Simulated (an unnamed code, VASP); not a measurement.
# Cross-check of Ge between VASP and the unnamed code

Wanted: the spread between two codes on one cell, functional and k mesh. Of the first pair: The cell is a member of a volume series, scaled by 0.955 from a relaxed one, so a pressure remains. Valence electrons are named where the data sets of a main pair hold unlike numbers.

Calculated with the unnamed code; plane waves, with VASP 6.6.1 beside it; r2SCAN.

## 1. The structure

The structure is cubic, space group Fd-3m (No. 227). Conventional cell: a = 5.583 Å, b = 5.583 Å, c = 5.583 Å, α = 90.00°, β = 90.00°, γ = 90.00°. Ge has 4 Ge at 2.42 Å nearest.

## 2. VASP: single point, r2SCAN, volume scaled by 0.955

A single point takes one fixed geometry, so differences don't come from the geometry; what else differs is listed under the comparison.

Lines of VASP's logs that name or quote its potential files are left out.

The input, INCAR:

```
SYSTEM = Ge
PREC = Accurate
ENCUT = 470
EDIFF = 1E-06
NELM = 100
ISMEAR = 0
SIGMA = 0.02
LREAL = .FALSE.
ALGO = Normal
METAGGA = R2SCAN
LASPH = .TRUE.
NBANDS = 19
LWAVE = .FALSE.
LCHARG = .FALSE.
KPAR = 4
```

The input, POSCAR:

```
Ge
1.0
    0.0000000000      2.7913059904      2.7913059904
    2.7913059904      0.0000000000      2.7913059904
    2.7913059904      2.7913059904      0.0000000000
Ge
2
Direct
    0.0000000000      0.0000000000      0.0000000000
    0.2500000000      0.2500000000      0.2500000000
```

The input, KPOINTS:

```
Automatic mesh
0
Gamma
7 7 7
0 0 0
```

The input, KPOINTS_OPT:

```
Line mode
6
Line-mode
Reciprocal
  0.00000000   0.00000000   0.00000000
  0.02221251   0.02221251   0.00000000

  0.00000000   0.00000000   0.00000000
  0.00000000  -0.02221251  -0.02221251

  0.31000000   0.31000000   0.00000000
  0.50000000   0.50000000   0.00000000

  0.00000000   0.31000000   0.31000000
  0.00000000   0.50000000   0.50000000

  0.45000000   0.45000000   0.45000000
  0.50000000   0.50000000   0.50000000

  0.45000000   0.00000000   0.00000000
  0.50000000   0.00000000   0.00000000

  0.42500000   0.42500000   0.00000000
  0.42500000   0.44721251   0.02221251

  0.50000000   0.50000000   0.50000000
  0.48429339   0.51570661   0.50000000
```

The projector-augmented-wave data sets are Ge_d (PBE family, release 64).

Command:

```bash
$ mpirun -np 4 vasp_std
```

Numbers of over 12 decimals in the logs are rounded to 6 here.

The program printed:

```text
[banner, memory and clock lines left out]
running    4 mpi-ranks, on    1 nodes
 distrk:  each k-point on    1 cores,    4 groups
 distr:  one band on    1 cores,    1 groups

 POSCAR found type information on POSCAR Ge
 POSCAR found :  1 types and       2 ions
|                                                                             |
|               ----> ADVICE to this user running VASP <----                  |
|                                                                             |
|     You enforced a specific xc type in the INCAR file but a different       |
|     [... a line on the potential file left out ...]
|     I HOPE YOU KNOW WHAT YOU ARE DOING!                                     |
|                                                                             |

 LDA part: xc-table for (None), standard interpolation
 POSCAR, INCAR and KPOINTS ok, starting setup
 FFT: planning ... GRIDC
 FFT: planning ... GRID_SOFT
 FFT: planning ... GRID
 WAVECAR not read
 entering main loop
       N       E                     dE             d eps       ncg     rms          rms(c)
DAV:   1     0.148437274454E+03    0.14844E+03   -0.14868E+04   793   0.395E+03
DAV:   2    -0.741682744034E+01   -0.15585E+03   -0.15209E+03   763   0.543E+02
DAV:   3    -0.296757613914E+02   -0.22259E+02   -0.22060E+02   837   0.146E+02
DAV:   4    -0.303709733521E+02   -0.69521E+00   -0.69452E+00   865   0.303E+01
DAV:   5    -0.303834459207E+02   -0.12473E-01   -0.12472E-01   828   0.432E+00    0.355E+00
DAV:   6    -0.277193720003E+02    0.26641E+01   -0.30640E-01   840   0.998E+00    0.206E+00
DAV:   7    -0.276984384978E+02    0.20934E-01   -0.11771E-01   983   0.472E+00    0.267E-01
DAV:   8    -0.276976186650E+02    0.81983E-03   -0.54293E-03   991   0.135E+00    0.109E-01
DAV:   9    -0.276977458475E+02   -0.12718E-03   -0.86191E-03   996   0.201E+00    0.702E-02
DAV:  10    -0.276974812647E+02    0.26458E-03   -0.61142E-04   964   0.479E-01    0.314E-02
DAV:  11    -0.276974047843E+02    0.76480E-04   -0.35184E-04  1031   0.381E-01    0.633E-03
DAV:  12    -0.276974100989E+02   -0.53146E-05   -0.25661E-05   918   0.870E-02    0.372E-03
DAV:  13    -0.276974119572E+02   -0.18583E-05   -0.28481E-06   674   0.345E-02    0.200E-03
DAV:  14    -0.276974115697E+02    0.38754E-06   -0.12457E-06   395   0.208E-02
   1 F= -.27697412E+02 E0= -.27697412E+02  d E =-.327773E-30
 Start KPOINTS_OPT (optional k-point list driver)
k-point batch [1-20\48]
       N       E                     dE             ncg
DAV:   1    -0.434901551460E+04   -0.11684E+05      823
DAV:   2    -0.748875125218E+04   -0.31397E+04      760
DAV:   3    -0.795050494780E+04   -0.46175E+03      865
DAV:   4    -0.796529985001E+04   -0.14795E+02      817
DAV:   5    -0.796554442606E+04   -0.24458E+00      838
DAV:   6    -0.796555147381E+04   -0.70477E-02      814
DAV:   7    -0.796555183425E+04   -0.36044E-03      971
DAV:   8    -0.796555184235E+04   -0.81003E-05      657
DAV:   9    -0.796555184276E+04   -0.41461E-06      419
[...]
k-point batch [41-48\48]
       N       E                     dE             ncg
DAV:   1     0.847216648721E+04   -0.86923E+04      318
DAV:   2     0.716128158875E+04   -0.13109E+04      304
DAV:   3     0.697862045002E+04   -0.18266E+03      325
DAV:   4     0.697318939690E+04   -0.54311E+01      337
DAV:   5     0.697309269901E+04   -0.96698E-01      340
DAV:   6     0.697308962179E+04   -0.30772E-02      352
DAV:   7     0.697308947181E+04   -0.14998E-03      391
DAV:   8     0.697308946642E+04   -0.53922E-05      304
DAV:   9     0.697308946615E+04   -0.27170E-06      223
```

Parts of OUTCAR (step 2):

```text
ion  position               nearest neighbor table
   1  0.000  0.000  0.000-   2 2.42   2 2.42   2 2.42   2 2.42
   2  0.250  0.250  0.250-   1 2.42   1 2.42   1 2.42   1 2.42

  LATTYP: Found a face centered cubic cell.
 ALAT       =     5.5826119808

 Subroutine GETGRP returns: Found 48 space group operations
 (whereof 24 operations were pure point group operations)

The static configuration has the point symmetry T_d .
 The point group associated with its full space group is O_h .

 Found     20 irreducible k-points:

   k-points           NKPTS =     20   k-points in BZ     NKDIM =     20   number of bands    NBANDS=     19

   dimension x,y,z NGX =    28 NGY =   28 NGZ =   28
   dimension x,y,z NGXF=    56 NGYF=   56 NGZF=   56

   ENCUT  =  470.0 eV  34.54 Ry    5.88 a.u.   6.98  6.98  6.98*2*pi/ulx,y,z

   NELECT =      28.0000    total number of electrons

 k-points in reciprocal lattice and weights: Automatic mesh
   0.00000000  0.00000000  0.00000000       0.003
   0.14285714  0.00000000  0.00000000       0.023
   0.28571429  0.00000000  0.00000000       0.023
   0.42857143  0.00000000  0.00000000       0.023
   0.14285714  0.14285714  0.00000000       0.017
   0.28571429  0.14285714  0.00000000       0.070
   0.42857143  0.14285714  0.00000000       0.070
  -0.42857143  0.14285714  0.00000000       0.070
  -0.28571429  0.14285714  0.00000000       0.070
[...]
-0.42857143  0.42857143  0.14285714       0.070
  -0.28571429  0.42857143  0.14285714       0.070

 average (electrostatic) potential at core
       1 -79.0809       2 -79.0809

 E-fermi :   5.3648

 k-point     1 :       0.0000    0.0000    0.0000
  band No.  band energies     occupation
    ...
     10     -20.0416      2.00000
     11      -8.4209      2.00000
     12       5.2085      2.00000
     13       5.2087      2.00000
     14       5.2087      2.00000
     15       6.0049      0.00000
     16       7.9341      0.00000
     17       7.9342      0.00000
     18       7.9342      0.00000
     19      12.3849      0.00000

 k-point     2 :       0.1429    0.0000    0.0000
  band No.  band energies     occupation
    ...
     10     -20.0314      2.00000
     11      -8.1505      2.00000
     12       2.5138      2.00000
     13       4.7483      2.00000
     14       4.7484      2.00000
     15       6.6787      0.00000
     16       8.5448      0.00000
     17       8.5449      0.00000
     18       9.4702      0.00000
     19      13.5437      0.00000

 k-point     3 :       0.2857    0.0000    0.0000
  band No.  band energies     occupation
    ...
     10     -20.0211      2.00000
     11      -7.3757      2.00000
     12      -0.3695      2.00000
     13       4.0846      2.00000
     14       4.0846      2.00000
     15       6.1662      0.00000
     16       9.2135      0.00000
     17       9.2136      0.00000
     18      12.2329      0.00000
     19      13.7950      0.00000

  Total        0.9897768      0.9897768      0.9897768     -0.0000000     -0.0000000      0.0000000
  in kB       36.4582230     36.4582230     36.4582230     -0.0000000     -0.0000000      0.0000000
  external PRESSURE =      36.4582230 kB  Pullay stress =       0.0000000 kB

  energy-cutoff  :      470.00
  volume of cell :       43.50
      direct lattice vectors                 reciprocal lattice vectors
     0.000000000  2.791305990  2.791305990    -0.179127620  0.179127620  0.179127620
     2.791305990  0.000000000  2.791305990     0.179127620 -0.179127620  0.179127620
     2.791305990  2.791305990  0.000000000     0.179127620  0.179127620 -0.179127620

 POSITION                                       TOTAL-FORCE (eV/Angst)
 -----------------------------------------------------------------------------------
      0.00000      0.00000      0.00000        -0.000000     -0.000000     -0.000000
      1.39565      1.39565      1.39565         0.000000      0.000000      0.000000
 -----------------------------------------------------------------------------------
    total drift:                                0.000000      0.000000      0.000000

  FREE ENERGIE OF THE ION-ELECTRON SYSTEM (eV)
  ---------------------------------------------------
  free  energy   TOTEN  =       -27.6974115697 eV

  energy  without entropy=      -27.6974115697  energy(sigma->0) =      -27.69741157

[... 3 further parts left out ...]
```

The gap is read at the computed k points alone, so it is an upper bound if they miss the band edges. The PAW data sets were made with PBE, which is usual practice but a small mismatch for other functionals. The scan keeps the cell's shape and the fractional positions fixed.

## 3. The unnamed code: single point, r2SCAN, volume scaled by 0.955

The unnamed code runs on its default PAW (the set named soft_2) files.

The same cell, functional, mesh and smearing now go to the unnamed code, which takes its cutoff from its data sets.

The input, input.yaml:

```yaml
crystal:
  lattice:
    - [0.0, 2.7913059904, 2.7913059904]
    - [2.7913059904, 0.0, 2.7913059904]
    - [2.7913059904, 2.7913059904, 0.0]
  atoms:
    - { symbol: Ge, position: [0.0, 0.0, 0.0] }
    - { symbol: Ge, position: [0.25, 0.25, 0.25] }
hamiltonian:
  xc: r2scan
  pseudopotentials: { kind: paw }
kpoints:
  mp_grid: { grid: [7, 7, 7] }
scf:
  occupations: { method: gaussian, width: 0.02 }
  n_extra_bands: 4
output:
  forces: true
  stress: true
  eigenvalues: true
  write_density: true
  write_potential: true
  elf: true
  volumetric_format: npy
```

Command:

```bash
$ dft run input.yaml --threads 2 --pin off --max-ram 4608MiB --backend cpu --events-out ev --progress --plain --runs-dir out
```

The program printed:

```text
scf.n_extra_bands = 4 over 14 filled bands (N_el = 28.0): the run solves 18 bands
Engine: dft, aarch64-unknown-linux-gnu
Pseudopotentials: kind: paw
Pseudopotential: Ge, paw, valence charge 14, recommended cutoff 500 eV (meta_gga), Ge.paw
Functional definition: r2SCAN
  parameter k0 = 0.174
  parameter k1 = 0.065
  parameter a1 = 4.9479
  exchange = r2scan_x(k0 = k0, k1 = k1, a1 = a1)
  correlation = r2scan_c
Crystal: 2 atoms, lattice volume = 43.496 Å³
Basis set: ecut = 500 eV, 1067 PW (Γ), exchange–correlation on 120×120×120 points (64 copies of the dense FFT grid, shifted against one another)
Bands: 18, of which v1, the nominal top of the filled ones, is band 14 counted from 1 (13 counted from 0)
Symmetry: 48 space group operations
Space group: Fd-3m (ITA 227), of the structure as read, at distance tolerance 3.5e-5 Å
k-points: 20 of 343
Non-local potential: Ge, projectors of the file, l = 0: 2, l = 1: 2, l = 2: 3, l = 3: 1
PAW form: soft (Blöchl's): semilocal exchange-correlation on the pseudo side does not see the compensation charge
PAW frozen core: Ge, regenerated for the run's functional (the file was generated under x = pbe(κ = 0.804, μ = 0.219515), c = pbe(β = 0.066725))
PAW one-centre angular grid: Ge, 590 points (default); XC on 160 Gauss nodes
Initial density: superposition of atomic densities (neutral atoms: chi_scale 0, normalization atom), corrected by the library's trained network
Initial wavefunctions: pseudopotential atomic-orbital guess
Functional: x = r2scan, c = r2scan; τ floored in thin density (d = 2e-4 eV/Å³)
SCF iter   1: F=—  HF=-8605.759192 eV  |F-HF|=—  |Δ(HF+E_count)|=         —  Δρ=6.76e-3  dr2=6.67e-3  dr2_τ=5.47e-3  ethr=1.77e-3  ⟨swp⟩=6.1  Hψ=1710  notcnv=0
preconditioner: auto → none  [insulator: Δε(μ)=0.616 eV  Ē_g=24.626 eV  σ=0.020 eV  W_gap=1.00  n_scr=14 (ndim 8)  ℏωp=29.8 eV  f_vac=0.064  D(μ)=0.00/eV (n_scr^D=0)  ε∞_Penn≈2.5]
SCF iter   2: F=—  HF=-8605.771236 eV  |F-HF|=—  |Δ(HF+E_count)|=   1.20e-2  Δρ=1.53e-3  dr2=5.07e-4  dr2_τ=2.65e-5  ethr=2.38e-5  ⟨swp⟩=2.7  Hψ=899  notcnv=0
SCF iter   3: F=—  HF=-8605.771211 eV  |F-HF|=—  |Δ(HF+E_count)|=   2.50e-5  Δρ=1.10e-3  dr2=1.61e-4  dr2_τ=2.04e-6  ethr=1.81e-6  ⟨swp⟩=2.0  Hψ=586  notcnv=0
SCF iter   4: F=—  HF=-8605.771279 eV  |F-HF|=—  |Δ(HF+E_count)|=   6.79e-5  Δρ=9.40e-5  dr2=2.49e-6  dr2_τ=3.74e-8  ethr=5.76e-7  ⟨swp⟩=2.1  Hψ=642  notcnv=0
SCF iter   5: F=—  HF=-8605.771278 eV  |F-HF|=—  |Δ(HF+E_count)|=   4.68e-7  Δρ=2.40e-5  dr2=1.58e-7  dr2_τ=1.03e-9  ethr=8.90e-9  ⟨swp⟩=2.0  Hψ=562  notcnv=0
SCF iter   6: F=-8605.771278 eV  HF=-8605.771278 eV  |F-HF|=2.94e-9  |Δ(HF+E_count)|=   3.45e-8  Δρ=2.21e-6  dr2=1.38e-9  dr2_τ=3.77e-11  ethr=3.57e-10  ⟨swp⟩=8.0  Hψ=2380  notcnv=0
SCF 1 converged in 6 iterations: F = -8605.771278 eV  dr2 = 1.38e-9
  greatest PAW one-centre occupation: 0.998 electrons in one spin orbital (limit 2), on the Ge atom at site 1 (counted from 0), in its partial waves of l = 2
SCF converged after 6 iterations
Free energy (F): -8605.771278 eV
Harris-Foulkes:  -8605.771278 eV  (|F-HF|=2.94e-9)
Internal energy: -8605.771278 eV  (E = F + TS)
E sigma→0 (E₀):  -8605.771278 eV
Fermi energy:    9.252343 eV
--- Per-component energies (eV) ---
  E_band       = -304.346112
  E_kinetic    = 223.491693
  E_local      = -4886.439020  (includes V_loc(G=0)·N_el)
  E_nonlocal   = 840.742510
  E_hartree    = 2149.592043
  E_xc         = -138.932310
  E_vxc        = -136.803087  (∫ρ·V_xc dr)
  E_paw        = -4068.719350  (= ΣΔE_a)
  E_vpaw       = -652.165634  (= ΣTr[D̂ρ^β])
  E_aug_tail   = 0.000026  (compensation charges beyond the density's cutoff)
  E_vtau       = 7.640881  (kinetic-family band-sum trace: ∫τ·v_τ [+ j·A + Jᵃ·Aᵃ] dr)
  E_ewald      = -2723.335339
  E_core_change = -2.171532  (= ΣΔE_core)
  E_smearing   = -0.000000  (= −TS)
  E_closure    = -0.000000  (closes the sum)
  Σ components = -8605.771278   (vs F -8605.771278, Δ=0.00e0)
--- Forces (eV/Å), atoms counted from 1 ---
  atom   1  Ge     0.00000000     0.00000000     0.00000000
  atom   2  Ge     0.00000000     0.00000000     0.00000000
  max |Σ_I F_I| component: 7.40e-17 eV/Å
--- Stress (GPa, compression-positive) ---
        3.871601       0.000000      -0.000000
        0.000000       3.871601       0.000000
       -0.000000      -0.000000       3.871601
  P = ⅓ Tr σ = 3.8716 GPa (38.716 kbar)
--- Band table (eV; the first three rows and the last of 20) ---
  k-point 0: bands = [... 10 lower, -4.6945, 8.9289, 8.9289, 8.9289, 9.7713, 11.6685, 11.6685, 11.6685]
  k-point 1: bands = [... 10 lower, -4.4240, 6.2456, 8.4701, 8.4701, 10.4287, 12.2782, 12.2782, 13.2096]
  k-point 2: bands = [... 10 lower, -3.6488, 3.3598, 7.8072, 7.8072, 9.9124, 12.9446, 12.9446, 15.9779]
  k-point 19: bands = [... 10 lower, -0.9317, 0.2461, 4.2728, 5.4202, 11.8999, 14.3749, 14.8137, 15.0351]
```

It took 3.1 s on 2 threads of Arm Neoverse N1, shared host; peak memory 0.39 GiB.

Reading the cycles: dr2 is the Hartree energy of the density residual (eV), the measure of convergence; HF is the Harris–Foulkes estimate of the energy, which meets the free energy F at convergence.

The run ends at a pressure of 3.87 GPa.

## 4. Side by side

Known differences besides the potentials themselves: VASP keeps PBE cores, the unnamed code makes them for the functional; the cutoff is 500 eV in the unnamed code and 470 eV in VASP. Total energies have different zeros and are not compared.

Both answers:

| quantity | unnamed code | VASP | difference |
| --- | --- | --- | --- |
| pressure (GPa) | 3.87 | 3.65 | +0.23 |
| pressure without the unnamed code's Pulay correction (GPa) | 3.82 | 3.65 | +0.17 |
| gap as sampled (VASP's with further points off the mesh) (eV) | 0.647 | 0.579 | +0.068 |

The unnamed code's pressure holds a Pulay correction of 0.05 GPa; VASP's holds none.

## 5. The unnamed code: single point, r2SCAN

A single point takes one fixed geometry, so differences don't come from the geometry; what else differs is listed under the comparison. The cell compared in this pair holds 45.55 Å³, against 43.50 Å³ for the pair before.

The cell is the relaxed one of a volume series.

input.yaml, the sections that differ from step 3:

```yaml
crystal:
  lattice:
    - [0.0, 2.8344773466, 2.8344773466]
    - [2.8344773466, 0.0, 2.8344773466]
    - [2.8344773466, 2.8344773466, 0.0]
  atoms:
    - { symbol: Ge, position: [0.0, 0.0, 0.0] }
    - { symbol: Ge, position: [0.25, 0.25, 0.25] }
# hamiltonian, kpoints, scf, output: as in step 3
```

The program printed:

```text
[...]
Crystal: 2 atoms, lattice volume = 45.546 Å³
Basis set: ecut = 500 eV, 1139 PW (Γ), exchange–correlation on 120×120×120 points (64 copies of the dense FFT grid, shifted against one another)
Bands: 18, of which v1, the nominal top of the filled ones, is band 14 counted from 1 (13 counted from 0)
Symmetry: 48 space group operations
[...]
k-points: 20 of 343
[...]
--- Band table (eV; the first three rows and the last of 20) ---
  k-point 0: bands = [... 10 lower, -4.9497, 8.3030, 8.3030, 8.3030, 8.6899, 11.0261, 11.0261, 11.0261]
  k-point 1: bands = [... 10 lower, -4.6907, 5.5960, 7.8714, 7.8714, 9.5828, 11.6046, 11.6046, 12.3811]
  k-point 2: bands = [... 10 lower, -3.9507, 2.8389, 7.2399, 7.2399, 9.1174, 12.2643, 12.2643, 15.0486]
  k-point 19: bands = [... 10 lower, -1.3638, -0.2234, 3.8968, 4.9825, 11.2225, 13.5779, 14.0822, 14.2499]
[key lines of the parts left out:]
SCF converged after 6 iterations
Free energy (F): -8605.795887 eV
Fermi energy:    8.497010 eV
P = ⅓ Tr σ = 0.1412 GPa (1.412 kbar)
```

It took 3 s on 2 threads; peak memory 0.4 GiB.

The run ends at a pressure of 0.14 GPa.

## A fault in the set-up: two gaps read on unlike k points

Besides its 7×7×7 mesh, VASP's single point in step 2 was given 48 more k points in KPOINTS_OPT, and its gap of 0.579 eV was read over all of them. It found its conduction bottom at (0.5, 0.5, 0.5), off the mesh. The unnamed code's gap is read on the mesh alone, so a comparison of the two mixes the programs' difference with one of sampling.

Below, "first run" is VASP's single point in step 2. The rerun leaves KPOINTS_OPT out, so that both programs see the same points.

Started by `mpirun -np 4 vasp_std`, the last run ends with:

```text
DAV:  12    -0.276974100985E+02   -0.53146E-05   -0.25661E-05   918   0.870E-02    0.372E-03
DAV:  13    -0.276974119569E+02   -0.18584E-05   -0.28481E-06   674   0.345E-02    0.200E-03
DAV:  14    -0.276974115692E+02    0.38768E-06   -0.12457E-06   395   0.208E-02
   1 F= -.27697412E+02 E0= -.27697412E+02  d E =-.327773E-30
```

The runs side by side:

| run | k mesh | extra k points | gap (eV) |
| --- | --- | --- | --- |
| first run | 7×7×7 | 48 | 0.579 |
| the same again | 7×7×7 | 48 | 0.579 |
| rerun | 7×7×7 | 0 | 0.623 |

The first run was on 4 MPI ranks of AMD EPYC 7R43 (Zen 3), shared host. The later ones used another build of VASP 6.6.1, on AMD EPYC (Zen 3 and Zen 4) in virtual machines on shared hosts, so their times compare only roughly.

On the mesh alone VASP's gap is 0.623 eV. The first run's 0.579 eV is the better estimate of the gap itself, since it saw more of the zone, but only the rerun's can be set beside the unnamed code's (differences are the unnamed code less VASP):

| gap (eV) | unnamed code | VASP, first | VASP, rerun | difference, first | difference, rerun |
| --- | --- | --- | --- | --- | --- |
| r2SCAN single point (step 2) | 0.647 | 0.579 | 0.623 | +0.068 | +0.025 |

For this pair, the last column replaces the difference in the gap given above, and any verdict drawn from it.

(Continued in part 2 of 2.)

[Lines on the potential files, build, host, timing and source positions are cut from VASP's logs without a mark.]

[Logs are printed without paths, hosts, clocks, repeated set-up lines and the standing remarks that a program may print on its own settings, such as how far it seeks lower states.]

[Hosts, paths, dates, database ids (printed as entryN), source tags and the programs' standing remarks are cut or masked in the printed files.]

[VASP runs that did not converge can be left out without a line of their own.]
